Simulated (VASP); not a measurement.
# MgO: structure and properties in VASP, part 2 of 2

Aim: relax MgO with r2SCAN, compute its properties on that cell and hold them against experiment. Left out of this account: 1 further run (core levels: core levels are not valid at this level). The start is a cell from a database of measured crystal structures.

VASP 6.6.1, plane waves and PAW; the level of theory is named at each step.

So far, least gap on mesh and path (eV): step 5 (bands along the symmetry lines (r2SCAN)) 5.73. The relaxed cell has a = 4.195 Å (conventional setting).

## Step 9: Optical spectrum (r2SCAN)

LOPTICS sums transitions from filled to empty bands. The mesh is finer than in the run before. NBANDS is raised for it.

File INCAR:

```
SYSTEM = MgO
PREC = Accurate
ENCUT = 520
EDIFF = 1E-06
NELM = 100
ISMEAR = 0
SIGMA = 0.05
LREAL = .FALSE.
ALGO = Normal
METAGGA = R2SCAN
LASPH = .TRUE.
NBANDS = 20
LORBIT = 11
LWAVE = .FALSE.
LCHARG = .FALSE.
KPAR = 2
LOPTICS = .TRUE.
NEDOS = 1500
CSHIFT = 0.1
```

File POSCAR:

```
MgO
1.0
    0.0000000000      2.0973980938      2.0973980938
    2.0973980938      0.0000000000      2.0973980938
    2.0973980938      2.0973980938      0.0000000000
Mg O
1 1
Direct
    0.0000000000      0.0000000000      0.0000000000
    0.5000000000      0.5000000000      0.5000000000
```

File KPOINTS:

```
Automatic mesh
0
Gamma
12 12 12
0 0 0
```

The projector-augmented-wave data sets are Mg and O (PBE family, release 64).

Run with:

```sh
$ mpirun -np 2 vasp_std
```

It took 57 s on 2 MPI ranks of Intel Xeon Platinum 8259CL at 2.50GHz (Skylake/Cascade Lake), shared host; peak memory 0.32 GiB; 1.7 min of CPU time.

These are independent-particle spectra without excitons or local fields, and fine structure depends on the mesh and on CSHIFT.

This step gave:

| Item | Value |
| --- | --- |
| SCF cycles | 14 |
| bands | 20 |
| irreducible k-points | 72 |
| Fermi energy | 3.103 eV |
| pressure | 0.008257 GPa |

The imaginary dielectric function, xx has structure finer than the step of the table below, so its rows give means over 0.5 eV, whole bins alone (the curve runs from 0 to 25.0 eV). Peaks (eV: height): 10.12: 3.72, 10.67: 3.19, 11.72: 4.75, 12.43: 5.22, 13.64: 3.19, 16.67: 3.86, 17.71: 3.25.

Imaginary dielectric function, xx against photon energy; means over each step:

| photon energy (eV) | imaginary dielectric function, xx |
| --- | --- |
| 0.5 | 0.00140 |
| 1.0 | 0.00282 |
| 1.5 | 0.00436 |
| 2.0 | 0.00608 |
| 2.5 | 0.00800 |
| 3.0 | 0.0104 |
| 3.5 | 0.0133 |
| 4.0 | 0.0174 |
| 4.5 | 0.0236 |
| 5.0 | 0.0356 |
| 5.5 | 0.106 |
| 6.0 | 0.361 |
| 6.5 | 0.637 |
| 7.0 | 0.809 |
| 7.5 | 0.955 |
| 8.0 | 1.04 |
| 8.5 | 1.52 |
| 9.0 | 1.47 |
| 9.5 | 2.46 |
| 10.0 | 3.38 |
| 10.5 | 2.55 |
| 11.0 | 2.61 |
| 11.5 | 3.51 |
| 12.0 | 4.26 |
| 12.5 | 4.61 |
| 13.0 | 3.09 |
| 13.5 | 2.68 |
| 14.0 | 2.67 |
| 14.5 | 2.05 |
| 15.0 | 1.77 |
| 15.5 | 2.42 |
| 16.0 | 2.65 |
| 16.5 | 3.19 |
| 17.0 | 2.89 |
| 17.5 | 2.81 |
| 18.0 | 2.39 |
| 18.5 | 2.18 |
| 19.0 | 2.06 |
| 19.5 | 2.21 |
| 20.0 | 1.27 |
| 20.5 | 0.936 |
| 21.0 | 0.701 |
| 21.5 | 0.677 |
| 22.0 | 0.781 |
| 22.5 | 0.828 |
| 23.0 | 0.623 |
| 23.5 | 0.504 |
| 24.0 | 0.474 |
| 24.5 | 0.390 |

The real dielectric function, xx by photon energy:

photon energy (eV), real dielectric function, xx and a bar from the least value:
```
      0.0       2.88 ###################
      0.5       2.88 ###################
      1.0       2.89 ###################
      1.5       2.91 ###################
      2.0       2.94 ####################
      2.5       2.97 ####################
      3.0       3.02 ####################
      3.5       3.08 ####################
      4.0       3.15 #####################
      4.5       3.25 #####################
      5.0       3.39 ######################
      5.5       3.63 #######################
      6.0       3.96 #########################
      6.5       3.65 #######################
      7.0       3.87 ########################
      7.5       3.15 #####################
      8.0       4.29 ##########################
      8.5       3.67 #######################
      9.0       5.02 ##############################
      9.5       3.95 #########################
     10.0       3.60 #######################
     10.5       3.75 ########################
     11.0       2.88 ###################
     11.5       4.66 ############################
     12.0       2.03 ###############
     12.5       0.95 ##########
     13.0       0.41 #######
     13.5       1.46 ############
     14.0       0.67 ########
     14.5       0.45 #######
     15.0       1.26 ###########
     15.5       1.57 #############
     16.0       1.15 ###########
     16.5       1.56 #############
     17.0       0.24 ######
     17.5       0.60 ########
     18.0      -0.36 ###
     18.5      -0.18 ####
     19.0      -0.38 ###
     19.5      -0.77 #
     20.0      -0.95 
     20.5      -0.62 ##
     21.0      -0.31 ###
     21.5      -0.27 ###
     22.0      -0.03 #####
     22.5      -0.31 ###
     23.0       0.02 #####
     23.5      -0.06 ####
     24.0       0.15 ######
     24.5       0.08 #####
```

Its static limit, 2.88, stands beside 2.88 from the response with local fields; local fields, the finite band count and the meshes make the difference. The mean of ε2 over directions passes 5 % of its top at 6.05 eV, against a least direct gap of 5.73 eV on this mesh, so the first direct transitions are weak, forbidden or few.

## Step 10: Starting orbitals for the hybrid

A hybrid converges badly from random orbitals, so a cheap semilocal run writes a WAVECAR on the same mesh first.

File INCAR:

```
SYSTEM = MgO
PREC = Accurate
ENCUT = 520
EDIFF = 1E-05
NELM = 100
ISMEAR = 0
SIGMA = 0.05
LREAL = .FALSE.
ALGO = Normal
METAGGA = R2SCAN
LASPH = .TRUE.
NBANDS = 10
LORBIT = 11
LWAVE = .TRUE.
LCHARG = .FALSE.
KPAR = 2
```

POSCAR is that of step 9.

File KPOINTS:

```
Automatic mesh
0
Gamma
6 6 6
0 0 0
```

Run with:

```sh
$ mpirun -np 2 vasp_std
```

Wall time 13 s (2 MPI ranks); peak memory 0.26 GiB; 22 s of CPU time.

A gap read on the k-mesh alone can miss the band edges.

This step gave:

```
SCF cycles                     : 12
bands                          : 10
irreducible k-points           : 16
Fermi energy                   : 3.149 eV
pressure                       : -0.04175 GPa
gap on the k-mesh              : 5.729 eV
least direct gap on the k-mesh : 5.729 eV
```

## Step 11: Band structure (HSE06)

This step: HSE06; plane waves and PAW (Mg, O) (VASP 6.6.1).

HSE06 mixes in a quarter of exact exchange at short range, at far higher cost; in semiconductors this cures much of the gap error, while metals seldom gain.

File INCAR:

```
SYSTEM = MgO
PREC = Accurate
ENCUT = 520
EDIFF = 1E-06
NELM = 100
ISMEAR = 0
SIGMA = 0.05
LREAL = .FALSE.
ALGO = Normal
LHFCALC = .TRUE.
AEXX = 0.25
GGA = PE
HFSCREEN = 0.2
LASPH = .TRUE.
NBANDS = 10
PRECFOCK = Fast
LORBIT = 11
LWAVE = .FALSE.
LCHARG = .FALSE.
KPAR = 2
```

POSCAR is that of step 10.

KPOINTS is that of step 10.

File KPOINTS_OPT:

```
Line mode
6
Line-mode
Reciprocal
  0.00000000   0.00000000   0.00000000 GAMMA
  0.50000000   0.00000000   0.50000000 X

  0.50000000   0.00000000   0.50000000 X
  0.50000000   0.25000000   0.75000000 W

  0.50000000   0.25000000   0.75000000 W
  0.37500000   0.37500000   0.75000000 K

  0.37500000   0.37500000   0.75000000 K
  0.00000000   0.00000000   0.00000000 GAMMA

  0.00000000   0.00000000   0.00000000 GAMMA
  0.50000000   0.50000000   0.50000000 L

  0.50000000   0.50000000   0.50000000 L
  0.62500000   0.25000000   0.62500000 U

  0.62500000   0.25000000   0.62500000 U
  0.50000000   0.25000000   0.75000000 W

  0.50000000   0.25000000   0.75000000 W
  0.50000000   0.50000000   0.50000000 L

  0.50000000   0.50000000   0.50000000 L
  0.37500000   0.37500000   0.75000000 K

  0.62500000   0.25000000   0.62500000 U
  0.50000000   0.00000000   0.50000000 X
```

The WAVECAR or CHGCAR of an earlier step is read.

Run with:

```sh
$ mpirun -np 2 vasp_std
```

Elapsed: 5.2 min, on 2 MPI ranks; peak memory 0.48 GiB.

Numbers from this step:

| Item | Value |
| --- | --- |
| SCF cycles | 6 |
| free energy (TOTEN) | -14.23 eV |
| Fermi energy | 2.272 eV |
| least gap on mesh and path | 6.593 eV |
| least direct gap on mesh and path | 6.593 eV |

Electronic bands along the path, in eV, zero at the valence-band top; v1 is the highest filled band, c1 the lowest empty one:

| point | v3 | v2 | v1 | c1 | c2 |
| --- | --- | --- | --- | --- | --- |
| Γ | 0.00 | 0.00 | 0.00 | 6.59 | 17.85 |
| 0.40 of the way | -2.13 | -0.58 | -0.58 | 9.20 | 13.95 |
| X | -4.44 | -1.49 | -1.49 | 10.89 | 12.01 |
| 0.40 of the way | -4.23 | -1.88 | -1.64 | 11.55 | 12.64 |
| W | -3.21 | -3.21 | -1.92 | 13.77 | 13.77 |
| 0.40 of the way | -3.58 | -2.94 | -1.70 | 12.89 | 14.18 |
| K | -3.80 | -2.93 | -1.27 | 12.01 | 13.97 |
| 0.40 of the way | -3.59 | -1.81 | -0.61 | 11.07 | 13.86 |
| Γ | 0.00 | 0.00 | 0.00 | 6.59 | 17.85 |
| 0.40 of the way | -2.08 | -0.27 | -0.27 | 8.48 | 15.08 |
| L | -4.99 | -0.73 | -0.73 | 9.78 | 15.04 |
| 0.40 of the way | -4.66 | -1.53 | -0.87 | 10.80 | 14.77 |
| U | -3.80 | -2.93 | -1.27 | 12.01 | 13.97 |
| 0.40 of the way | -3.70 | -2.92 | -1.49 | 12.44 | 14.06 |
| W | -3.21 | -3.21 | -1.92 | 13.77 | 13.77 |
| 0.60 of the way | -4.55 | -1.71 | -0.95 | 11.10 | 14.68 |
| L | -4.99 | -0.73 | -0.73 | 9.78 | 15.04 |
| 0.60 of the way | -4.28 | -2.25 | -1.01 | 11.65 | 14.50 |
| K | -3.80 | -2.93 | -1.27 | 12.01 | 13.97 |
| jump to U | -3.80 | -2.93 | -1.27 | 12.01 | 13.97 |
| 0.40 of the way | -4.20 | -2.15 | -1.41 | 11.47 | 12.80 |
| X | -4.44 | -1.49 | -1.49 | 10.89 | 12.01 |

Of the projections kept (Mg, O), the largest for each band there; the rest of the weight can lie on other orbitals:

| point | v3 | v2 | v1 | c1 | c2 |
| --- | --- | --- | --- | --- | --- |
| Γ | O 0.98 | O 0.98 | O 0.98 | Mg 0.50 | Mg 1.00 |
| X | O 0.85 | O 0.93 | O 0.93 | Mg 1.00 | Mg 0.90 |
| W | O 0.88 | O 0.88 | O 0.90 | O 0.66 | O 0.66 |
| K | O 0.86 | O 0.87 | O 0.94 | Mg 0.70 | Mg 0.69 |
| Γ | O 0.98 | O 0.98 | O 0.98 | Mg 0.50 | Mg 1.00 |
| L | O 0.79 | O 0.96 | O 0.96 | Mg 0.63 | O 0.70 |

The gap moves by +0.86 eV against r2SCAN, which ran on another mesh.

The path shows a direct gap of 6.59 eV (valence top at Γ, conduction bottom at Γ).

## Step 12: Bands along the symmetry lines (TB-mBJ)

This step: TB-mBJ; plane waves and PAW (Mg, O) (VASP 6.6.1).

Levels along the symmetry lines show where the bands peak and cross; KPOINTS_OPT computes them in the converged potential. TB-mBJ is a local potential fitted to gaps: it costs far less than a hybrid but gives no energy.

File INCAR:

```
SYSTEM = MgO
PREC = Accurate
ENCUT = 520
EDIFF = 1E-06
NELM = 150
ISMEAR = 0
SIGMA = 0.05
LREAL = .FALSE.
ALGO = Normal
METAGGA = MBJ
LASPH = .TRUE.
NBANDS = 16
LORBIT = 11
LWAVE = .FALSE.
LCHARG = .FALSE.
KPAR = 2
```

POSCAR is that of step 11.

File KPOINTS:

```
Automatic mesh
0
Gamma
8 8 8
0 0 0
```

KPOINTS_OPT, as its differences from that of step 11:

```diff
@@ -1,3 +1,3 @@
 Line mode
-6
+16
 Line-mode
```

Run with:

```sh
$ mpirun -np 2 vasp_std
```

Wall time 39 s (2 MPI ranks); peak memory 0.27 GiB; 73 s of CPU time.

This functional is a potential without an energy, so its energies, forces and stress mean nothing and are not read.

Numbers from this step:

```
SCF cycles                        : 46
bands                             : 16
irreducible k-points              : 29
Fermi energy                      : 4.035 eV
least gap on mesh and path        : 6.892 eV
least direct gap on mesh and path : 6.892 eV
```

The electronic bands at the labelled points (eV, zero at the valence-band top; v1 is the highest filled band, c1 the lowest empty one):

| point | v3 | v2 | v1 | c1 | c2 |
| --- | --- | --- | --- | --- | --- |
| Γ | 0.00 | 0.00 | 0.00 | 6.89 | 17.96 |
| 0.47 of the way | -2.07 | -0.59 | -0.59 | 9.87 | 13.83 |
| X | -3.55 | -1.21 | -1.21 | 11.52 | 12.40 |
| 0.47 of the way | -3.32 | -1.60 | -1.36 | 12.25 | 13.17 |
| W | -2.55 | -2.55 | -1.54 | 14.02 | 14.02 |
| 0.47 of the way | -2.88 | -2.33 | -1.31 | 13.08 | 14.38 |
| K | -3.02 | -2.33 | -1.03 | 12.44 | 14.20 |
| 0.47 of the way | -2.66 | -1.14 | -0.41 | 10.58 | 14.30 |
| Γ | 0.00 | 0.00 | 0.00 | 6.89 | 17.96 |
| 0.47 of the way | -2.06 | -0.28 | -0.28 | 9.02 | 15.12 |
| L | -4.00 | -0.60 | -0.60 | 10.20 | 15.15 |
| 0.47 of the way | -3.63 | -1.40 | -0.75 | 11.40 | 14.82 |
| U | -3.02 | -2.33 | -1.03 | 12.44 | 14.20 |
| 0.47 of the way | -2.91 | -2.32 | -1.25 | 12.94 | 14.34 |
| W | -2.55 | -2.55 | -1.54 | 14.02 | 14.02 |
| 0.47 of the way | -3.39 | -1.76 | -0.93 | 12.13 | 14.60 |
| L | -4.00 | -0.60 | -0.60 | 10.20 | 15.15 |
| 0.53 of the way | -3.53 | -1.59 | -0.79 | 11.68 | 14.73 |
| K | -3.02 | -2.33 | -1.03 | 12.44 | 14.20 |
| jump to U | -3.02 | -2.33 | -1.03 | 12.44 | 14.20 |
| 0.47 of the way | -3.40 | -1.62 | -1.15 | 11.92 | 12.97 |
| X | -3.55 | -1.21 | -1.21 | 11.52 | 12.40 |

Of the projections kept (Mg, O), the largest for each band there; the rest of the weight can lie on other orbitals:

| point | v3 | v2 | v1 | c1 | c2 |
| --- | --- | --- | --- | --- | --- |
| Γ | O 0.98 | O 0.98 | O 0.98 | Mg 0.50 | Mg 1.00 |
| X | O 0.88 | O 0.94 | O 0.94 | Mg 1.00 | Mg 0.90 |
| W | O 0.90 | O 0.90 | O 0.92 | O 0.64 | O 0.64 |
| K | O 0.89 | O 0.90 | O 0.95 | Mg 0.69 | Mg 0.70 |
| Γ | O 0.98 | O 0.98 | O 0.98 | Mg 0.50 | Mg 1.00 |
| L | O 0.84 | O 0.97 | O 0.97 | Mg 0.64 | O 0.69 |

The gap moves by +1.16 eV against r2SCAN.

## Step 13: Results

| Property | Result |
| --- | --- |
| relaxed volume | 9.227 Å³/atom |
| relaxed conventional cell a, b, c | 4.195, 4.195, 4.195 Å |
| space group after relaxing, within 0.02 Å | Fm-3m (No. 225) |
| band gap | 5.73 eV, direct |
| gap among the points of the DOS mesh alone, an upper bound | 5.73 eV |
| highest zone-centre mode | 408 cm⁻¹ |
| static dielectric constant from modes and Born charges, mean | 8.90 |
| LO mode by the Lyddane-Sachs-Teller relation | 717 cm⁻¹ |
| electronic dielectric constant, mean | 2.88 |
| strongest peak of ε2, mean over directions | 12.4 eV |
| ε1 at zero frequency, no local fields, mean | 2.88 |
| band gap (HSE06) | 6.59 eV, direct |
| band gap (TB-mBJ) | 6.89 eV, direct |

What this shows: With r2SCAN, MgO relaxes to 9.227 Å³/atom in space group Fm-3m (held by the symmetry of the run) and has a direct gap of 5.73 eV (6.59 eV with HSE06). Against the listed cell the volume lies -1.2 %. Dielectric tensor and Born charges (r2SCAN): The electronic dielectric tensor with local fields is isotropic, 2.88. Dielectric tensor and Born charges (r2SCAN): Mean Born effective charge: Mg1 1.90, O2 -1.90 e. Band structure (HSE06): The path shows a direct gap of 6.59 eV (valence top at Γ, conduction bottom at Γ). Bands along the symmetry lines (TB-mBJ): The path shows a direct gap of 6.89 eV (valence top at Γ, conduction bottom at Γ). The other levels ran on the cell relaxed with r2SCAN, and without spin-orbit coupling unless named. Semilocal functionals usually underestimate gaps. Modes at Γ alone can't show that the crystal is stable at other wave vectors, and the LO-TO splitting is not included. No search among competing phases was made, and a listed structure need not be the one stable at ambient conditions. All values are for a static lattice at zero temperature.

Calculation against experiment:

| quantity | measured | r2SCAN | HSE06 | TB-mBJ |
| --- | --- | --- | --- | --- |
| lattice constant a (Å) | 4.212 | 4.195 (-0.4 %) | - | - |
| band gap (least gap) (eV) | 7.83 | 5.73 (-2.10 eV) | 6.59 (-1.24 eV) | 6.89 (-0.94 eV) |
| ε∞ (mean of the tensor) | 2.95 | 2.88 (-2.2 %) | - | - |
| infrared mode, TO phonon at Gamma (T1u) (cm⁻¹) | 396.5 | 408 (+2.8 %) | - | - |

Cost of the run behind each band gap, in core time: r2SCAN 78 s, HSE06 10 min, TB-mBJ 78 s.

Measured values from arxiv:1901.10525 (2019), arxiv:0908.1581 (2009) and arxiv:0704.2267 (2007).

**Verdict.** The lattice constant a is off by -0.4 %: good agreement. For the band gap, of the levels listed nearest comes TB-mBJ (-0.94 eV, fair agreement) and farthest r2SCAN (-2.10 eV, a clear miss). Zero-point and thermal motion shift the measured gap. The ε∞ is off by -2.2 %: good agreement. The infrared mode is off by +2.8 %: good agreement. The grades are ours: good and fair within 0.7 and 1.5 % for the lattice constant a, 7 and 18 % for the ε∞ and 3 and 7 % for the infrared mode. For lattice constants and infrared mode the calculation has a static lattice, without zero-point motion or thermal expansion (measured at up to 295 K).

[Lines on the potential files, build, host, timing and source positions are cut from VASP's logs without a mark.]

[Logs are printed without paths, hosts, clocks, repeated set-up lines and the standing remarks that a program may print on its own settings, such as how far it seeks lower states.]

[Hosts, paths, dates, database ids (printed as entryN), source tags and the programs' standing remarks are cut or masked in the printed files.]

[A measured line is paired with the nearest computed mode of its activity, which favours agreement.]
